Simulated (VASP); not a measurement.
Wanted: the native input for a VASP 6.6.1 run.

```
Task                   : relaxation of cell and atoms
Functional             : PBE
Potentials or basis    : VASP PAW PBE potentials, release 64 (Al, Cu)
Cutoff                 : 600 eV
k mesh                 : 6 × 6 × 2
Occupations            : gaussian, width 0.1 eV
Spin                   : no spin polarisation
Dipole correction      : no
Further INCAR settings : ALGO = Normal; EDIFF = 1e-07; IBRION = 2; EDIFFG = -0.04; NSW = 90; ISIF = 3
```

The structure of Al5Cu lies in POSCAR:

```
Al5Cu
1.0
    2.7909993800      0.0000000000      0.0000000000
   -1.3954996900      2.4170763600      0.0000000000
    0.0000000000      0.0000000000     13.4712435600
Al Cu
5 1
Direct
    0.3333333300      0.6666666700      0.3333333300
    0.3333333300      0.6666666700      0.6666666700
    0.6666666700      0.3333333300      0.1666666700
    0.6666666700      0.3333333300      0.5000000000
    0.6666666700      0.3333333300      0.8333333300
    0.3333333300      0.6666666700      0.0000000000
```

The input as run:

INCAR

```
SYSTEM = Al5Cu
ALGO     = Normal         ! electronic algorithm
EDIFF    = 1E-7           ! SCF threshold, eV
EDIFFG   = -0.04          ! ionic threshold
ENCUT    = 600            ! plane-wave cutoff, eV
GGA      = PE             ! functional
IBRION   = 2              ! ionic algorithm
ISIF     = 3              ! what is computed and relaxed
ISMEAR   = 0              ! smearing method
LASPH    = .True.         ! aspherical terms in the spheres
LCHARG   = .False.        ! write CHGCAR
LREAL    = .False.        ! projectors in reciprocal space
LWAVE    = .False.        ! write WAVECAR
NELM     = 60             ! most SCF steps
NSW      = 90             ! ionic steps
PREC     = Accurate       ! precision mode
SIGMA    = 0.1            ! smearing width, eV
```

KPOINTS

```
k-points
0
Gamma
  6 6 2
  0 0 0
```

Potentials or basis: VASP PAW PBE potentials, release 64 (Al, Cu).

Command:

```console
$ cat potpaw_PBE.64/Al/POTCAR potpaw_PBE.64/Cu/POTCAR > POTCAR
$ mpirun -np 1 vasp_std > vasp.out
```

It gave:

The relaxed volume is 15.83 Å³/atom. The relaxed cell is a = 2.837 Å, b = 2.837 Å, c = 13.631 Å, α = 90.00°, β = 90.00°, γ = 120.00°, the space group after relaxing (to 0.1 Å) is P-6m2 (No. 187) and the energy gained by relaxing is 40.3 meV/atom. The ionic steps are 9, the pressure after relaxing is 0.0 GPa and the largest force after relaxing is 0.004 eV/Å.

Caveat: the k points lie up to 0.43 Å⁻¹ apart in the final cell; the highest band isn't always empty, so the run may have too few bands.

It took 5.1 min on 1 thread of Intel(R) Xeon(R) Platinum 8259CL CPU @ 2.50GHz (Skylake/Cascade Lake) (shared host), peak memory 0.25 GiB.

A second look at the settings:

The output of the VASP run above holds a warning:

```
Your highest band is occupied at some k-points! Unless you are
performing a calculation for an insulator or semiconductor, without
unoccupied bands, you have included TOO FEW BANDS!! Please increase
the parameter NBANDS in file INCAR to ensure that the highest band
is unoccupied at all k-points. It is always recommended to include
a few unoccupied bands to accelerate the convergence of
molecular-dynamics runs (even for insulators or semiconductors),
since the presence of unoccupied bands improves wavefunction
prediction and helps to suppress 'band-crossings'.
```

With 17 bands the highest one wasn't always empty. A run without an empty band can't tell whether further states should be occupied, and if they should, its results are off.

The run was repeated with this line in the INCAR, and nothing else changed:

```
NBANDS = 24
```

The warning no longer appears.

|  | first run | second run |
| --- | --- | --- |
| relaxed volume per atom (Å³) | 15.83 | 15.85 |
| relaxed length of the first cell vector (Å) | 2.837 | 2.836 |
| relaxed length of the third cell vector (Å) | 13.631 | 13.651 |

Here the values hardly move, which could only be known by checking.

Both runs used VASP 6.6.1, the later one in a build with local bug fixes. The second took 261 s on one core of an Intel Xeon Platinum 8375C, on a shared host.
